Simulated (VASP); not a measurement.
Input of a VASP 6.6.1 run:

The input INCAR:

```
SYSTEM = Se
ALGO = Fast
EDIFF = 1E-7
EDIFFG = -0.04
ENCUT = 600
GGA = PE
IBRION = 2
ISIF = 3
ISMEAR = 0
LASPH = .True.
LCHARG = .False.
LREAL = .False.
LWAVE = .False.
NELM = 80
NSW = 90
PREC = Accurate
SIGMA = 0.1
```

KPOINTS

```
k-points
0
Gamma
  4 4 4
  0 0 0
```

File POSCAR:

```
Se
1.0
    5.9801658726      0.0000000000      0.0000000000
    0.0000000000      5.9801658726      0.0000000000
    0.0000000000      0.0000000000      5.9801658726
Se
8
Direct
    0.5000000000      0.5000000000      0.5000000000
    0.0000000000      0.0000000000      0.0000000000
    0.2500000000      0.0000000000      0.5000000000
    0.5000000000      0.2500000000      0.0000000000
    0.5000000000      0.7500000000      0.0000000000
    0.7500000000      0.0000000000      0.5000000000
    0.0000000000      0.5000000000      0.7500000000
    0.0000000000      0.5000000000      0.2500000000
```

Potentials or basis: VASP PAW PBE potentials, release 64 (Se).

Launch:

```sh
$ cat potpaw_PBE.64/Se/POTCAR > POTCAR
$ mpirun -np 1 vasp_std > vasp.out
```

(1) Predict the relaxed cell.

(2) Predict the space group after relaxing (to 0.1 Å).

(3) What does it give for the relaxed volume?

## Answers

(1) a = 5.512 Å, b = 5.512 Å, c = 5.512 Å, α = 90.00°, β = 90.00°, γ = 90.00°.

(2) Pm-3n (No. 223).

(3) 20.93 Å³/atom.

Caveat: the volume moved by over 15 % at a fixed basis, so the end points are rough; the highest band isn't always empty, so the run may have too few bands.

Timing: the PBE cell relaxation behind this (8 atoms in its input) took 8.9 min of wall time on one MPI rank of virtual AMD Turin. The host was shared with other jobs.

Checking the settings:

There is a warning in the output of the VASP run above:

```
Your highest band is occupied at some k-points! Unless you are
performing a calculation for an insulator or semiconductor, without
unoccupied bands, you have included TOO FEW BANDS!! Please increase
the parameter NBANDS in file INCAR to ensure that the highest band
is unoccupied at all k-points. It is always recommended to include
a few unoccupied bands to accelerate the convergence of
molecular-dynamics runs (even for insulators or semiconductors),
since the presence of unoccupied bands improves wavefunction
prediction and helps to suppress 'band-crossings'.
```

With 29 bands the highest one wasn't always empty. A run without an empty band can't tell whether further states should be occupied, and if they should, its results are off.

So the calculation was run again with this line in the INCAR, and nothing else changed:

```
NBANDS = 41
```

The warning no longer appears.

|  | first run | second run |
| --- | --- | --- |
| energy per atom, σ → 0 (eV) | -2.7371 | -2.7410 |
| relaxed volume per atom (Å³) | 20.93 | 20.91 |
| relaxed length of the first cell vector (Å) | 5.512 | 5.510 |

With the change the energy per atom falls by 0.0039 eV. As far as this setting goes, the second run's values are the better ones. But the second run ends far from its input cell, whose plane waves it kept, so it should be relaxed again from there. The other settings and the input cell are as before, and weren't tested.

Both runs used VASP 6.6.1, the later one in a build with local bug fixes that don't change this comparison. The second took 240 s on one core of an Intel Xeon 6975P-C, on a shared host.
